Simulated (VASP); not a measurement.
# Quasiparticle energies of NaCl in VASP, part 5 of 5

How does the gap of NaCl change from the starting functional to GW? The cell is of the rock-salt type, one of the forms listed for this formula. The start is a cell from a database of measured crystal structures.

VASP 6.6.1, plane waves and PAW; the level of theory is named at each step.

So far, quasiparticle gap on the mesh (eV): step 4 (evGW0, evGW0 on PBE) 8.62; step 5 (evGW, evGW on PBE) 9.34; step 6 (QPGW0, QPGW0 on PBE) 8.75. Also gap on the k-mesh (eV): step 3 (empty bands, functional PBE) 5.15; step 7 (orbitals for another starting point) 5.15.

The database entry behind the starting cell differs from later determinations by our own check (an axis about 0.4 % short against later determinations), so it need not match the best structure at ambient conditions.

**8. Another starting point**

This step: HSE06; plane waves and PAW (Cl_GW, Na_sv_GW) (VASP 6.6.1).

To see how much the result owes to its start, the ground state is made again with HSE06. A small SIGMA keeps every occupation at zero or full.

File INCAR:

```
SYSTEM = NaCl
PREC = Accurate
ENCUT = 400
EDIFF = 1E-08
NELM = 100
ISMEAR = 0
SIGMA = 0.01
LREAL = .FALSE.
ALGO = Normal
LHFCALC = .TRUE.
AEXX = 0.25
GGA = PE
HFSCREEN = 0.2
LASPH = .TRUE.
NBANDS = 14
PRECFOCK = Fast
LORBIT = 11
LWAVE = .TRUE.
LCHARG = .FALSE.
KPAR = 8
```

File POSCAR:

```
NaCl
1.0
    0.0000000000      2.8100000000      2.8100000000
    2.8100000000      0.0000000000      2.8100000000
    2.8100000000      2.8100000000      0.0000000000
Cl Na
1 1
Direct
    0.5000000000      0.5000000000      0.5000000000
    0.0000000000      0.0000000000      0.0000000000
```

File KPOINTS:

```
Automatic mesh
0
Gamma
4 4 4
0 0 0
```

PAW data sets: Cl_GW and Na_sv_GW (PBE family, release 64).

The WAVECAR or CHGCAR of an earlier step is read.

The run is started by

```sh
mpirun -np 8 vasp_std
```

The program printed:

```text
[banner, memory and clock lines left out]
running    8 mpi-ranks, on    1 nodes
 distrk:  each k-point on    1 cores,    8 groups
 distr:  one band on    1 cores,    1 groups

 POSCAR found type information on POSCAR ClNa
 POSCAR found :  2 types and       2 ions
 [... a notice as in an earlier step ...]

 LDA part: xc-table for (Slater+PW92), standard interpolation
 found WAVECAR, reading the header
 POSCAR, INCAR and KPOINTS ok, starting setup
 FFT: planning ... GRIDC
 FFT: planning ... GRID_SOFT
 FFT: planning ... GRID
 reading WAVECAR
 the WAVECAR file was read successfully
 initial charge from wavefunction
 entering main loop
       N       E                     dE             d eps       ncg     rms          rms(c)
DAV:   1    -0.992925048399E+01   -0.99293E+01   -0.12904E-01   236   0.376E+00    0.277E-01
DAV:   2    -0.992956501420E+01   -0.31453E-03   -0.43575E-03   314   0.107E+00    0.162E-01
DAV:   3    -0.992926511854E+01    0.29990E-03   -0.66904E-04   302   0.466E-01    0.872E-02
DAV:   4    -0.992921515290E+01    0.49966E-04   -0.68211E-05   290   0.136E-01    0.504E-02
DAV:   5    -0.992920023944E+01    0.14913E-04   -0.89004E-06   298   0.377E-02    0.301E-02
DAV:   6    -0.992919537242E+01    0.48670E-05   -0.25842E-06   260   0.146E-02    0.182E-02
DAV:   7    -0.992919380488E+01    0.15675E-05   -0.10505E-06   286   0.857E-03    0.110E-02
DAV:   8    -0.992919340803E+01    0.39685E-06   -0.45147E-07   260   0.562E-03    0.670E-03
DAV:   9    -0.992919328668E+01    0.12135E-06   -0.20091E-07   242   0.373E-03    0.409E-03
DAV:  10    -0.992919322505E+01    0.61631E-07   -0.84919E-08   254   0.238E-03    0.252E-03
DAV:  11    -0.992919317640E+01    0.48654E-07   -0.37557E-08   266   0.157E-03    0.157E-03
DAV:  12    -0.992919314019E+01    0.36207E-07   -0.16764E-08   240   0.103E-03    0.982E-04
DAV:  13    -0.992919311526E+01    0.24926E-07   -0.70195E-09   208   0.684E-04    0.620E-04
DAV:  14    -0.992919309368E+01    0.21582E-07   -0.43055E-09   190   0.577E-04    0.394E-04
DAV:  15    -0.992919308004E+01    0.13638E-07   -0.18092E-09   166   0.405E-04    0.251E-04
DAV:  16    -0.992919307065E+01    0.93928E-08   -0.98582E-10   112   0.382E-04
   1 F= -.99291931E+01 E0= -.99291931E+01  d E =-.783597E-29
 writing wavefunctions
```

Elapsed: 14 s, on 8 MPI ranks of Intel Xeon 6975P-C (Granite Rapids), shared host; peak memory 1.9 GiB.

OUTCAR, selected parts (step 8):

```text
   k-points           NKPTS =      8   k-points in BZ     NKDIM =     64   number of bands    NBANDS=     14

   NELECT =      16.0000    total number of electrons

  exchange ACFDT corr.  =         0.00000000  see jH, gK, PRB 81, 115126

 E-fermi :  -1.8067

 k-point     1 :       0.0000    0.0000    0.0000
  band No.  band energies     occupation
    ...
      4     -24.7275      2.00000
      5     -15.7597      2.00000
      6      -1.8834      2.00000
      7      -1.8834      2.00000
      8      -1.8833      2.00000
      9       4.6912      0.00000
     10      10.7147      0.00000
     11      10.7147      0.00000
     12      10.7148      0.00000
     13      12.9805      0.00000
    ...

 POSITION                                       TOTAL-FORCE (eV/Angst)
 -----------------------------------------------------------------------------------
      2.81000      2.81000      2.81000         0.000000      0.000000     -0.000000
      0.00000      0.00000      0.00000        -0.000000     -0.000000      0.000000
 -----------------------------------------------------------------------------------
    total drift:                               -0.000001     -0.000002     -0.000002

  FREE ENERGIE OF THE ION-ELECTRON SYSTEM (eV)
  ---------------------------------------------------
  free  energy   TOTEN  =        -9.9291930707 eV

  energy  without entropy=       -9.9291930707  energy(sigma->0) =       -9.92919307

[... 7 parts as in an earlier step ...]

[... 9 further parts left out ...]
```

The k-mesh is coarse for exact exchange; levels may shift by about 0.1 eV on a finer one. The PAW data sets were made with PBE, which is usual practice but a small mismatch for other functionals.

Numbers from this step:

```yaml
free_energy_toten: -9.929 eV
fermi_energy: -1.807 eV
gap_on_the_k_mesh: 6.575 eV
least_direct_gap_on_the_k_mesh: 6.575 eV
```

**9. Empty bands, functional HSE06**

ALGO = Exact makes the empty bands from the converged ground state in one step. LOPTICS writes the k-derivatives of the orbitals (WAVEDER), which give the long-wavelength limit of the screening.

File INCAR:

```
SYSTEM = NaCl
PREC = Accurate
ENCUT = 400
ISMEAR = 0
SIGMA = 0.01
LREAL = .FALSE.
LHFCALC = .TRUE.
AEXX = 0.25
GGA = PE
HFSCREEN = 0.2
LASPH = .TRUE.
NBANDS = 288
PRECFOCK = Fast
ALGO = Exact
NELM = 1
LWAVE = .TRUE.
LCHARG = .FALSE.
LOPTICS = .TRUE.
NEDOS = 1000
CSHIFT = 0.1
```

POSCAR is that of step 8.

KPOINTS is that of step 8.

The run starts from files that an earlier step left in the folder.

The run is started by

```sh
mpirun -np 8 vasp_std
```

The program printed:

```text
[... set-up lines as in an earlier step ...]
 entering main loop
       N       E                     dE             d eps       ncg     rms          rms(c)
DIA:   1    -0.992919305505E+01   -0.99292E+01    0.00000E+00     0   0.000E+00
   1 F= -.99291931E+01 E0= -.99291931E+01  d E =-.257545E-73
 writing wavefunctions
 optical routines
 imaginary and real dielectric function
 recalculating local potential from charge density
 direction            1
 direction            2
 direction            3
```

Run time: 33 s. Hardware: 8 MPI ranks; peak memory 2 GiB.

From OUTCAR (step 9):

```text
 POSITION                                       TOTAL-FORCE (eV/Angst)
 -----------------------------------------------------------------------------------
      2.81000      2.81000      2.81000         0.000000     -0.000000      0.000000
      0.00000      0.00000      0.00000        -0.000000      0.000000      0.000000
 -----------------------------------------------------------------------------------
    total drift:                               -0.000001     -0.000001     -0.000001

  FREE ENERGIE OF THE ION-ELECTRON SYSTEM (eV)
  ---------------------------------------------------
  free  energy   TOTEN  =        -9.9291930550 eV

  energy  without entropy=       -9.9291930550  energy(sigma->0) =       -9.92919306

[... 2 parts as in an earlier step ...]

[... 1 further part left out ...]
[key lines of the parts left out:]
E-fermi :  -1.7563
```

**10. G0W0**

This step: G0W0 on HSE06; plane waves and PAW (Cl_GW, Na_sv_GW) (VASP 6.6.1).

One pass of GW corrects the levels to first order, with G and W from the starting orbitals.

File INCAR:

```
SYSTEM = NaCl
PREC = Accurate
ENCUT = 400
ISMEAR = 0
SIGMA = 0.01
LREAL = .FALSE.
LHFCALC = .TRUE.
AEXX = 0.25
GGA = PE
HFSCREEN = 0.2
LASPH = .TRUE.
NBANDS = 288
PRECFOCK = Fast
ALGO = EVGW0
NELMGW = 1
ENCUTGW = 200
NOMEGA = 64
NBANDSGW = 16
LWAVE = .FALSE.
LCHARG = .FALSE.
```

POSCAR is that of step 9.

KPOINTS is that of step 9.

The WAVECAR or CHGCAR of an earlier step is read.

The run is started by

```sh
mpirun -np 8 vasp_std
```

The program printed:

```text
[banner, memory and clock lines left out]
running    8 mpi-ranks, on    1 nodes
 distrk:  each k-point on    8 cores,    1 groups
 distr:  one band on    1 cores,    8 groups

 POSCAR found type information on POSCAR ClNa
 POSCAR found :  2 types and       2 ions
 [... a notice as in an earlier step ...]

 [... a notice as in an earlier step ...]

 LDA part: xc-table for (Slater+PW92), standard interpolation
 found WAVECAR, reading the header
 POSCAR, INCAR and KPOINTS ok, starting setup
 FFT: planning ... GRIDC
 FFT: planning ... GRID_SOFT
 FFT: planning ... GRID
 reading WAVECAR
 the WAVECAR file was read successfully
 initial charge from wavefunction
 available memory per node:     69.90 GB, setting MAXMEM to     71576

 The Fermi energy was updated, please check that it is located mid-gap
 values below the HOMO (VB) or above the LUMO (CB) will cause erroneous energies
 E-fermi :   1.4040

 calculate exact exchange contribution
 the WAVEDER file was read successfully
energies w=
    0.000    0.000    1.333    0.000    2.664    0.000    3.988    0.000
    5.305    0.000    6.611    0.000    7.905    0.000    9.184    0.000
   10.448    0.000   11.696    0.000   12.927    0.000   14.142    0.000
   15.341    0.000   16.523    0.000   17.691    0.000   18.846    0.000
   19.988    0.000   21.119    0.000   22.241    0.000   23.355    0.000
   24.465    0.000   25.571    0.000   26.676    0.000   27.782    0.000
   28.892    0.000   30.009    0.000   31.134    0.000   32.272    0.000
   33.425    0.000   34.596    0.000   35.789    0.000   37.008    0.000
   38.258    0.000   39.542    0.000   40.866    0.000   42.235    0.000
   43.657    0.000   45.137    0.000   46.684    0.000   48.307    0.000
   50.016    0.000   51.824    0.000   53.743    0.000   55.790    0.000
   57.984    0.000   60.347    0.000   62.904    0.000   65.687    0.000
   68.735    0.000   72.092    0.000   75.817    0.000   79.981    0.000
   84.672    0.000   90.005    0.000   96.129    0.000  103.240    0.000
  111.604    0.000  121.586    0.000  133.710    0.000  148.743    0.000
  167.865    0.000  192.986    0.000  227.414    0.000  277.414    0.000
 responsefunction array rank=     296
 LDA part: xc-table for (Slater+PW92), standard interpolation

 min. memory requirement per mpi rank    203.4 MB, per node   1627.3 MB

 allocating   8 responsefunctions rank=   296
 shmem allocating  64 responsefunctions rank=   296
 response function shared by NCSHMEM nodes    1
 Doing            8  frequencies on each core in blocks of           64
NQ=   1    0.0000    0.0000    0.0000,
|.........|.........|.........|.........|.........|.........|.........|.........
 performed        360000 updates of chi_q(r,r)
 total number of BLAS operations        230.94 Gflops
NQ=   2    0.2500    0.0000    0.0000,
|.........|.........|.........|.........|.........|.........|.........|.........
 performed       1052000 updates of chi_q(r,r)
 total number of BLAS operations        693.47 Gflops
NQ=   3    0.5000    0.0000    0.0000,
|.........|.........|.........|.........|.........|.........|.........|.........
 performed       1578000 updates of chi_q(r,r)
 total number of BLAS operations       1004.99 Gflops
NQ=   4    0.2500    0.2500    0.0000,
|.........|.........|.........|.........|.........|.........|.........|.........
 performed       2205000 updates of chi_q(r,r)
 total number of BLAS operations       1427.31 Gflops
NQ=   5    0.5000    0.2500    0.0000,
|.........|.........|.........|.........|.........|.........|.........|.........
 performed       3044000 updates of chi_q(r,r)
 total number of BLAS operations       1965.31 Gflops
NQ=   6   -0.2500    0.2500    0.0000,
|.........|.........|.........|.........|.........|.........|.........|.........
 performed       3791000 updates of chi_q(r,r)
 total number of BLAS operations       2444.25 Gflops
NQ=   7    0.5000    0.5000    0.0000,
|.........|.........|.........|.........|.........|.........|.........|.........
 performed       4280000 updates of chi_q(r,r)
 total number of BLAS operations       2764.55 Gflops
NQ=   8   -0.2500    0.5000    0.2500,
|.........|.........|.........|.........|.........|.........|.........|.........
 performed       4916000 updates of chi_q(r,r)
 total number of BLAS operations       3164.03 Gflops
 resolving degeneracies of screened two electron integrals

 calculate QP shifts <psi_nk| G(iteration)W_0 |psi_nk>: iteration 1
 entering main loop
```

Elapsed: 25 s, on 8 MPI ranks; peak memory 2.9 GiB.

OUTCAR, selected parts (step 10):

```text
   NELECT =      16.0000    total number of electrons

 E-fermi :   1.4040

 QP shifts <psi_nk| G(iteration)W_0 |psi_nk>: iteration 1
 for sc-GW calculations column KS-energies equals QP-energies in previous step
 and V_xc(KS)=  KS-energies - (<T + V_ion + V_H > + <T+V_H+V_ion>^1  + <V_x>^1)
 k-point   1 :       0.0000    0.0000    0.0000
  band No.  KS-energies  QP-energies   sigma(KS)   V_xc(KS)     V^pw_x(r,r')   Z            occupation Imag(sigma)
    ...
      5     -15.7597     -16.0819     -17.6307     -17.1977     -24.2324       0.7443       2.0000       1.4528
      6      -1.8833      -3.3769     -17.3621     -15.5473     -18.9267       0.8230       2.0000       0.1107
      7      -1.8833      -3.3769     -17.3621     -15.5473     -18.9267       0.8230       2.0000       0.1107
      8      -1.8833      -3.3769     -17.3621     -15.5473     -18.9267       0.8230       2.0000       0.1107
      9       4.6913       5.3765      -6.8471      -7.6337      -3.8819       0.8710       0.0000      -0.1061
     10      10.7148      11.6021      -6.5827      -7.6114      -3.3970       0.8625       0.0000      -0.1291
     11      10.7148      11.6021      -6.5827      -7.6114      -3.3970       0.8625       0.0000      -0.1291
     12      10.7148      11.6021      -6.5827      -7.6114      -3.3970       0.8625       0.0000      -0.1291
    ...

 k-point   2 :       0.2500    0.0000    0.0000
  band No.  KS-energies  QP-energies   sigma(KS)   V_xc(KS)     V^pw_x(r,r')   Z            occupation Imag(sigma)
    ...
      5     -15.5795     -15.8945     -17.8359     -17.4104     -24.4028       0.7403       2.0000       1.4009
      6      -3.0428      -4.6153     -16.1773     -14.2599     -17.8508       0.8201       2.0000       0.1275
      7      -2.0329      -3.5452     -17.2164     -15.3801     -18.7991       0.8236       2.0000       0.1126
      8      -2.0329      -3.5452     -17.2164     -15.3801     -18.7991       0.8236       2.0000       0.1126
      9       6.1840       6.9111      -7.2552      -8.0949      -4.2343       0.8659       0.0000      -0.1126
     10       9.6256      10.4130      -6.7895      -7.7073      -3.6050       0.8579       0.0000      -0.1337
     11      11.0390      11.9930      -7.0167      -8.1265      -3.7858       0.8596       0.0000      -0.1338
     12      11.0390      11.9930      -7.0167      -8.1265      -3.7858       0.8596       0.0000      -0.1338
    ...

[... 8 parts as in an earlier step ...]

[... 8 further parts left out ...]
```

This step gave:

- quasiparticle gap on the mesh: 8.753 eV
- smallest direct quasiparticle gap on the mesh: 8.753 eV
- gap of the starting orbitals on the mesh: 6.575 eV

GW takes the gap from 6.575 to 8.753 eV. That is +642 meV against the one-shot pass on PBE. The value holds for 288 bands, ENCUTGW = 200 eV and this mesh, and isn't shown to be converged in them.

**11. Summary**

This step: GW series: evGW0 on PBE, evGW on PBE, QPGW0 on PBE, G0W0 on HSE06; plane waves and PAW (VASP 6.6.1).

Derived from the runs above.

Cost is wall time times ranks on a shared host, with the step that makes the empty bands. GW runs:

| level | bands | ENCUTGW (eV) | NOMEGA | k mesh | starting gap (eV) | quasiparticle gap (eV) | direct gap (eV) | cost (core minutes) |
| --- | --- | --- | --- | --- | --- | --- | --- | --- |
| evGW0 on PBE | 288 | 200 | 64 | 4x4x4 | 5.154 | 8.623 | 8.623 | 12.08 |
| evGW on PBE | 288 | 200 | 64 | 4x4x4 | 5.154 | 9.343 | 9.343 | 11.95 |
| QPGW0 on PBE | 288 | 200 | 64 | 4x4x4 | 5.154 | 8.748 | 8.748 | 29.01 |
| G0W0 on HSE06 | 288 | 200 | 64 | 4x4x4 | 6.575 | 8.753 | 8.753 | 7.73 |

**12. What came out**

| Item | Value |
| --- | --- |
| evGW0 on PBE, 288 bands, ENCUTGW 200 eV, NOMEGA 64, mesh 4×4×4 | 5.155 → 8.623 eV |
| evGW on PBE, 288 bands, ENCUTGW 200 eV, NOMEGA 64, mesh 4×4×4 | 5.155 → 9.343 eV |
| QPGW0 on PBE, 288 bands, ENCUTGW 200 eV, NOMEGA 64, mesh 4×4×4 | 5.155 → 8.748 eV |
| G0W0 on HSE06, 288 bands, ENCUTGW 200 eV, NOMEGA 64, mesh 4×4×4 | 6.575 → 8.753 eV |

evGW0 gives a quasiparticle gap of 8.623 eV on the mesh, 3.47 eV over the PBE gap on the same mesh. On mesh and path the starting valence top lies at Γ and the conduction bottom at Γ, so the starting gap is direct. Both points lie on the GW mesh. Over the final values of the levels run here the gap spans 8.62 to 9.34 eV. In evGW0 the first pass, which is the one-shot result, gives 8.112 eV and pass 4 gives 8.623 eV; the last pass changed the gap by +11 meV, so more passes would move it further. In evGW the first pass, which is the one-shot result, gives 8.112 eV and pass 4 gives 9.343 eV; the last pass changed the gap by +62 meV, so more passes would move it further. In QPGW0 the first pass gives 8.104 eV and pass 4 gives 8.748 eV; the last pass changed the gap by +52 meV, so more passes would move it further. One-shot gaps: 8.112 eV from PBE and 8.753 eV from HSE06. The starting gaps span 1.42 eV and the one-shot gaps 0.64 eV. Bands, response cutoff and mesh weren't tested for convergence. Not tabulated here, as repeats of values shown or as unfit to read for their mesh, reference level or band range: eps2 curves (empty bands); eps1 curves and static values (empty bands); gaps (empty bands).

**A fault in the set-up: too few frequencies**

The main run discussed here is shown in an earlier part, not in this one.

The frequency grid of the run of evGW0 on PBE for NaCl with 288 bands and a gap of 8.623 eV drew no warning, which doesn't mean that it is fine enough. NOMEGA = 64 has to cover frequencies up to 271 eV, and near 10 eV its points are 1.16 eV apart. Unless CSHIFT is set, fewer frequencies also mean a wider broadening of the response, and a wide broadening shifts the quasiparticle levels.

The rerun takes more frequencies, sets the end of the grid's dense part (OMEGAMAX), and fixes CSHIFT so that grid and broadening can be tested one at a time. After a fresh ground state and empty bands, the GW step runs with these changes:

```diff
-NOMEGA = 64
+NOMEGA = 384
+MAXMEM = 1400
+OMEGAMAX = 30
+CSHIFT = 0.2
```

MAXMEM only caps each rank's memory. Started by `mpirun -np 8 vasp_std`, it gives these band edges in OUTCAR:

```text
 k-point   1 :       0.0000    0.0000    0.0000
  band No. old QP-enery  QP-energies   sigma(KS)   T+V_ion+V_H  V^pw_x(r,r')   Z            occupation Imag(sigma)
    ...
      8      -3.3824      -3.3932     -17.0584      13.6625     -18.9062       0.7984       2.0000       0.0244
      9       5.1957       5.1957      -7.2497      12.4454      -4.0622       0.8573       0.0000      -0.0372
```

All runs of the test:

| run | NOMEGA | OMEGAMAX (eV) | CSHIFT (eV) | spacing near 10 eV (eV) | gap (eV) | wall time |
| --- | --- | --- | --- | --- | --- | --- |
| first run | 64 | default | default | 1.16 | 8.623 | 88 s |
| the same again | 64 | default | default | 1.16 | 8.623 | 5.5 min |
| test | 192 | 30 | 0.4 | 0.30 | 8.602 | 7.9 min |
| test | 192 | 30 | 0.2 | 0.30 | 8.589 | 8 min |
| rerun | 384 | 30 | 0.2 | 0.15 | 8.589 | 11 min |

Doubling the grid from 192 to 384 points moves the gap by under 1 meV. Halving the broadening from 0.4 to 0.2 eV moves it by 13 meV. That leaves about 0.02 eV of doubt from the frequency integration. The first run was on 8 MPI ranks of Intel Xeon 6975P-C (Granite Rapids), shared host. The new runs used another build of VASP 6.6.1, on 8 MPI ranks of AMD EPYC (Zen 4) in a virtual machine, shared host.

Each of these GW runs was repeated in this way:

| run | first gap (eV) | rerun (eV) | change (eV) | NOMEGA | last doubling (eV) | wall time, on various hosts |
| --- | --- | --- | --- | --- | --- | --- |
| evGW0 on PBE | 8.623 | 8.589 | -0.034 | 64 → 384 | 0.000 | 88 s (8 ranks) → 11 min (8 ranks) |
| evGW on PBE | 9.343 | 9.330 | -0.013 | 64 → 384 | -0.005 | 87 s (8 ranks) → 5.6 min (8 ranks) |
| QPGW0 on PBE | 8.748 | 8.727 | -0.021 | 64 → 384 | +0.010 | 3.6 min (8 ranks) → 13 min (8 ranks) |
| G0W0 on HSE06 (step 10) | 8.753 | 8.732 | -0.021 | 64 → 384 | -0.008 | 25 s (8 ranks) → 1.7 min (8 ranks) |

The gaps move by -0.034 to -0.013 eV. The reruns' values replace the first ones, but for the doubts below. Any other number above that rests on the quasiparticle levels is still that of the coarse grid. The reruns keep the bands, response cutoff and k mesh of the first, so they say nothing about convergence in those.

- EvGW on PBE. The last of its 4 passes still moves the gap by 0.06 eV, so it hasn't reached self-consistency.
- QPGW0 on PBE. Iterated levels are sensitive to grid and broadening: over the finer runs of its series the gap ranges from 8.72 to 8.73 eV, so the rerun's is at least that uncertain. The last of its 4 passes still moves the gap by 0.05 eV, so it hasn't reached self-consistency.

[Lines on the potential files, build, host, timing and source positions are cut from VASP's logs without a mark.]

[Logs are printed without paths, hosts, clocks, repeated set-up lines and the standing remarks that a program may print on its own settings, such as how far it seeks lower states.]

[Hosts, paths, dates, database ids (printed as entryN), source tags and the programs' standing remarks are cut or masked in the printed files.]

[Pressures printed for these runs are not shown converged in the cutoff: they can be off by several GPa and have the wrong sign.]

[In band tables of VASP the shares of atoms and orbitals are scaled to a sum of 1 inside the atoms' spheres.]
